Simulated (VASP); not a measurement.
# GaN (P6_3mc) in VASP: a series of runs

Aim: see how the results for GaN move with the level of theory and the settings. Levels: LDA, PBEsol, PBE. Tasks: single point.

Everything below comes from runs of VASP 6.6.1. Logs are shortened: lines on timing, memory, paths and dates and some standing lists are left out, and cuts for length are marked.

**The experiment to reproduce.**

From “Studying electronic properties in GaN without electrical contacts using γ-γ vs e−-γ Perturbed Angular Correlations”, 2019, pmc:6823545, for a bulk crystal of GaN: band gap 3.503 ± 0.005 eV (direct).

The runs below are set against these values where they give the same quantity.

## Step 1: Starting point

It takes space group P6_3mc (No. 186, hexagonal). Conventional cell: a = 3.180 Å, b = 3.180 Å, c = 5.166 Å, α = 90.00°, β = 90.00°, γ = 120.00°. Ga (site symmetry 3m) is surrounded by 4 N at 1.94 to 1.95 Å. N (site symmetry 3m) is surrounded by 4 Ga at 1.94 to 1.95 Å.

## Step 2: Single point, LDA

INCAR reads:

```
SYSTEM = GaN
PREC = Accurate
ENCUT = 520
EDIFF = 1E-6
ISMEAR = -1
SIGMA = 0.02
LREAL = .False.
LASPH = .True.
NELM = 80
ALGO = Normal
ISIF = 2
LWAVE = .False.
LCHARG = .False.
GGA = CA
KPAR = 4
```

KPOINTS reads:

```
regular mesh
0
Gamma
  8 8 5
  0 0 0
```

POSCAR reads:

```
GaN
1.0
    3.1800000000      0.0000000000      0.0000000000
   -1.5900000000      2.7539607840      0.0000000000
    0.0000000000      0.0000000000      5.1660000000
Ga N
2 2
Direct
    0.3333333333      0.6666666667      0.0000000000
    0.6666666667      0.3333333333      0.5000000000
    0.3333333333      0.6666666667      0.3750000000
    0.6666666667      0.3333333333      0.8750000000
```

Potentials or basis: VASP PAW LDA potentials, release 64 (Ga_d, N).

The run is started by

```console
> cat potpaw_LDA.64/Ga_d/POTCAR potpaw_LDA.64/N/POTCAR > POTCAR
> mpirun -np 4 vasp_std > vasp.out
```

OUTCAR:

```text
SYSTEM = GaN
   PREC = Accurate
   ENCUT = 520
   EDIFF = 1E-6
   ISMEAR = -1
   LREAL = .False.
   LASPH = .True.
   NELM = 80
   ISIF = 2
   GGA = CA

 ion  position               nearest neighbor table
   1  0.333  0.667  0.000-   3 1.94   4 1.95   4 1.95   4 1.95
   2  0.667  0.333  0.500-   4 1.94   3 1.95   3 1.95   3 1.95
   3  0.333  0.667  0.375-   1 1.94   2 1.95   2 1.95   2 1.95
   4  0.667  0.333  0.875-   2 1.94   1 1.95   1 1.95   1 1.95

  LATTYP: Found a hexagonal cell.
 ALAT       =     3.1800000000
 C/A-ratio  =     1.6245283019

  Lattice vectors:

 A1 = (   3.1800000000,   0.0000000000,   0.0000000000)
 A2 = (  -1.5900000000,   2.7539607840,   0.0000000000)
 A3 = (   0.0000000000,   0.0000000000,   5.1660000000)

Analysis of symmetry for initial positions (statically):
=====================================================================
 Subroutine PRICEL returns:
 Original cell was already a primitive cell.

 Routine SETGRP: Setting up the symmetry group for a
 hexagonal supercell.

 Subroutine GETGRP returns: Found 12 space group operations
 (whereof  6 operations were pure point group operations)
 out of a pool of 24 trial point group operations.

The static configuration has the point symmetry C_3v.
 The point group associated with its full space group is C_6v.

Analysis of symmetry for dynamics (positions and initial velocities):
=====================================================================
 Subroutine PRICEL returns:
 Original cell was already a primitive cell.

 Routine SETGRP: Setting up the symmetry group for a
 hexagonal supercell.

 Subroutine GETGRP returns: Found 12 space group operations
 (whereof  6 operations were pure point group operations)
 out of a pool of 24 trial point group operations.

The dynamic configuration has the point symmetry C_3v.
 The point group associated with its full space group is C_6v.

 Subroutine INISYM returns: Found 12 space group operations
 (whereof  6 operations are pure point group operations),
 and found     1 'primitive' translations

----------------------------------------------------------------------------------------

                                     Primitive cell

  volume of cell :      45.2417

  direct lattice vectors                    reciprocal lattice vectors
     3.180000000  0.000000000  0.000000000     0.314465409  0.181556688  0.000000000
    -1.590000000  2.753960784  0.000000000     0.000000000  0.363113377  0.000000000
     0.000000000  0.000000000  5.166000000     0.000000000  0.000000000  0.193573364

  length of vectors
     3.180000000  3.180000000  5.166000000     0.363113377  0.363113377  0.193573364

  position of ions in fractional coordinates (direct lattice)
     0.333333333  0.666666667  0.000000000
     0.666666667  0.333333333  0.500000000
     0.333333333  0.666666667  0.375000000
     0.666666667  0.333333333  0.875000000

  ion indices of the primitive-cell ions
   primitive index   ion index
                 1           1
                 2           2
                 3           3
                 4           4

----------------------------------------------------------------------------------------

 KPOINTS: regular mesh

Automatic generation of k-mesh.
 Grid dimensions read from file:
 generate k-points for:    8    8    5

 Generating k-lattice:

  Cartesian coordinates                     Fractional coordinates (reciprocal lattice)
     0.039308176  0.022694586  0.000000000     0.125000000  0.000000000  0.000000000
     0.000000000  0.045389172  0.000000000     0.000000000  0.125000000  0.000000000
     0.000000000  0.000000000  0.038714673     0.000000000  0.000000000  0.200000000

  Length of vectors
     0.045389172  0.045389172  0.038714673

  Shift w.r.t. Gamma in fractional coordinates (k-lattice)
     0.000000000  0.000000000  0.000000000

 Subroutine IBZKPT returns following result:
 ===========================================

 Found     30 irreducible k-points:

 Following reciprocal coordinates:
            Coordinates               Weight
  0.000000  0.000000  0.000000      1.000000
  0.125000  0.000000  0.000000      6.000000
  0.250000  0.000000  0.000000      6.000000
  0.375000 -0.000000  0.000000      6.000000
  0.500000  0.000000  0.000000      3.000000
  0.125000  0.125000  0.000000      6.000000
[... 16 lines left out ...]
  0.250000  0.000000  0.400000     12.000000
  0.375000 -0.000000  0.400000     12.000000
 [... further k-points ...]
   k-points           NKPTS =     30   k-points in BZ     NKDIM =     30   number of bands    NBANDS=     22
   number of dos      NEDOS =    301   number of ions     NIONS =      4
   total plane-waves  NPLWV =  23040
   dimension x,y,z NGX =    24 NGY =   24 NGZ =   40
   dimension x,y,z NGXF=    48 NGYF=   48 NGZF=   80
   ions per type =               2   2
   NGX,Y,Z   is equivalent  to a cutoff of  12.55, 12.55, 12.87 a.u.
   NGXF,Y,Z  is equivalent  to a cutoff of  25.09, 25.09, 25.74 a.u.
 SYSTEM =  GaN
   PREC   = accura    normal or accurate (medium, high low for compatibility)
   ISTART =      0    job   : 0-new  1-cont  2-samecut
   ICHARG =      2    charge: 1-file 2-atom 10-const
   ISPIN  =      1    spin polarized calculation?
   LNONCOLLINEAR =      F non collinear calculations
   LSORBIT =      F    spin-orbit coupling
   LASPH  =      T    aspherical Exc in radial PAW
   ENCUT  =  520.0 eV  38.22 Ry    6.18 a.u.   5.91  5.91  9.61*2*pi/ulx,y,z
   NELM   =     80;   NELMIN=  2; NELMDL= -5     # of ELM steps
   EDIFF  = 0.1E-05   stopping-criterion for ELM
   LREAL  =      F    real-space projection
   EDIFFG = 0.1E-04   stopping-criterion for IOM
   NSW    =      0    number of steps for IOM
   IBRION =     -1    ionic relax: 0-MD 1-quasi-New 2-CG
   NFREE  =      0    steps in history (QN), initial steepest desc. (CG)
   ISIF   =      2    stress and relaxation
   ISYM   =      2    0-nonsym 1-usesym 2-fastsym
   POTIM  = 0.5000    time-step for ionic-motion
   TEBEG  =    0.0;   TEEND  =   0.0 temperature during run
   PSTRESS=    0.0 pullay stress
   NELECT =      36.0000    total number of electrons
   NUPDOWN=      -1.0000    fix difference up-down
   EMIN   =  10.00;   EMAX   =-10.00  energy-range for DOS
   EFERMI =   0.00;   METHOD = LEGACY
   ISMEAR =    -1;   SIGMA  =   0.02  broadening in eV -4-tet -1-fermi 0-gaus
   EFERMI_NEDOS =   21; number of points for ismear=-14 and -15
   IALGO  =     38    algorithm
   IMIX   =      4    mixing-type and parameters
     AMIX     =   0.40;   BMIX     =  1.00
     AMIX_MAG =   1.60;   BMIX_MAG =  1.00
  volume/ion in A,a.u.               =      11.31        76.33
  Fermi-wavevector in a.u.,A,eV,Ry     =   1.517036  2.866782 31.312427  2.301398
  Thomas-Fermi vector in A             =   2.626345
   LORBIT       =      0    0 simple, 1 ext, 2 COOP (PROOUT), +10 PAW based schemes
   GGA     = CA    functional components
   LHFCALC =     F    Hartree Fock is set to
   AEXX    =    0.0000 exact exchange contribution
   IVDW    =     0    specifies the selected vdW correction
   LEPSILON=     F    determine dielectric tensor
   LRPA    =     F    only Hartree local field effects (RPA)
 non-spin polarized calculation
  energy-cutoff  :      520.00
  volume of cell :       45.24
 maximum number of plane-waves:      1236
 NGX is ok and might be reduce to    24
   NGX = 11   NGY = 11   NGZ = 19

 number of electron      35.9999999 magnetization

 Free energy of the ion-electron system (eV)
  ---------------------------------------------------
  ext. energy  EPLUGINS =         0.00000000
  ---------------------------------------------------
  free energy    TOTEN  =       -27.90048030 eV

  energy without entropy =      -27.90048030  energy(sigma->0) =      -27.90048030

 E-fermi :   5.5909     XC(G=0): -12.1739

 val. band max:        5.1834143384   @ k =   0.0000   0.0000   0.0000
 cond. band min:       7.1720130523   @ k =   0.0000   0.0000   0.0000
 fundamental gap:      1.9885987139
 Fermi energy:         5.5908500573

 k-point     1 :       0.0000    0.0000    0.0000
  band No.  band energies     occupation
      1     -10.7574      2.00000
      2      -9.8515      2.00000
      3      -8.3865      2.00000
      4      -8.3644      2.00000
      5      -8.3644      2.00000
      6      -8.3005      2.00000
[... 14 lines left out ...]
     21      14.2853      0.00000
     22      14.9178      0.00000

 k-point     2 :       0.1250    0.0000    0.0000
  band No.  band energies     occupation
      1     -10.6037      2.00000
      2      -9.8169      2.00000
      3      -8.3664      2.00000
      4      -8.3430      2.00000
      5      -8.3174      2.00000
      6      -8.2806      2.00000
[... 14 lines left out ...]
     21      13.6808      0.00000
     22      14.1939      0.00000

 k-point     3 :       0.2500    0.0000    0.0000
  band No.  band energies     occupation
      1     -10.2487      2.00000
      2      -9.7530      2.00000
      3      -8.3266      2.00000
      4      -8.3058      2.00000
      5      -8.2439      2.00000
      6      -8.1966      2.00000
[... 14 lines left out ...]
     21      12.4337      0.00000
     22      13.5937      0.00000
[... 476 lines left out ...]
 k-point    23 :       0.2500    0.0000    0.4000
  band No.  band energies     occupation
      1      -9.9847      2.00000
      2      -9.8313      2.00000
      3      -8.3161      2.00000
      4      -8.2886      2.00000
      5      -8.2703      2.00000
      6      -8.2363      2.00000
[... 14 lines left out ...]
     21      12.4621      0.00000
     22      13.0160      0.00000

 k-point    24 :       0.3750   -0.0000    0.4000
  band No.  band energies     occupation
      1      -9.8120      2.00000
      2      -9.7379      2.00000
      3      -8.3246      2.00000
      4      -8.2902      2.00000
      5      -8.2314      2.00000
      6      -8.1783      2.00000
[... 14 lines left out ...]
     21      12.6426      0.00000
     22      13.1423      0.00000

 [... further k-points ...]

------------------------ aborting loop because EDIFF is reached ----------------------------------------

  FORCE on cell =-STRESS in cart. coord.  units (eV):
  Direction    XX          YY          ZZ          XY          YZ          ZX
  --------------------------------------------------------------------------------------
  -------------------------------------------------------------------------------------
  Total       -1.1797146     -1.1797146     -0.5676414      0.0000000      0.0000000     -0.0000000
  in kB      -41.7780592    -41.7780592    -20.1022823      0.0000000      0.0000000     -0.0000000
  external PRESSURE =     -34.5528002 kB  Pullay stress =       0.0000000 kB

 VOLUME and BASIS-vectors are now :
 -----------------------------------------------------------------------------
  energy-cutoff  :      520.00
  volume of cell :       45.24
      direct lattice vectors                 reciprocal lattice vectors
     3.180000000  0.000000000  0.000000000     0.314465409  0.181556688  0.000000000
    -1.590000000  2.753960784  0.000000000     0.000000000  0.363113377  0.000000000
     0.000000000  0.000000000  5.166000000     0.000000000  0.000000000  0.193573364

 POSITION                                       TOTAL-FORCE (eV/Angst)
 -----------------------------------------------------------------------------------
     -0.00000      1.83597      0.00000        -0.000000      0.000000     -0.127846
      1.59000      0.91799      2.58300         0.000000     -0.000000     -0.127846
     -0.00000      1.83597      1.93725         0.000000     -0.000000      0.127846
      1.59000      0.91799      4.52025        -0.000000      0.000000      0.127846
 -----------------------------------------------------------------------------------
    total drift:                               -0.000001     -0.000001      0.000479

  FREE ENERGIE OF THE ION-ELECTRON SYSTEM (eV)
  ---------------------------------------------------
  free  energy   TOTEN  =       -27.9004803028 eV

  energy  without entropy=      -27.9004803028  energy(sigma->0) =      -27.90048030
```

It took 7.2 s on 4 MPI ranks of AMD EPYC 9R45 (Zen 5), shared host; peak memory 0.13 GiB.

Results:

```yaml
Free_energy: -27.9005 eV
Pressure: -3.5 GPa
Largest_force: 0.128 eV/Å
Band_gap_on_the_k_mesh: 1.99 eV, direct
```

Forces on the atoms (eV/Å):
```
Ga   0.000  0.000 -0.128
Ga   0.000  0.000 -0.128
N    0.000  0.000  0.128
N    0.000  0.000  0.128
```

Levels at points of the mesh, in eV from the valence-band top:
```tsv
k point	band 16	band 17	band 18	band 19	band 20	band 21
(0.00, 0.00, 0.00)	-0.06	0.00	0.00	1.99	4.21	9.10
(0.50, 0.00, 0.00)	-2.81	-2.30	-1.00	4.91	5.53	5.93
```

(Continued in part 2 of 2.)
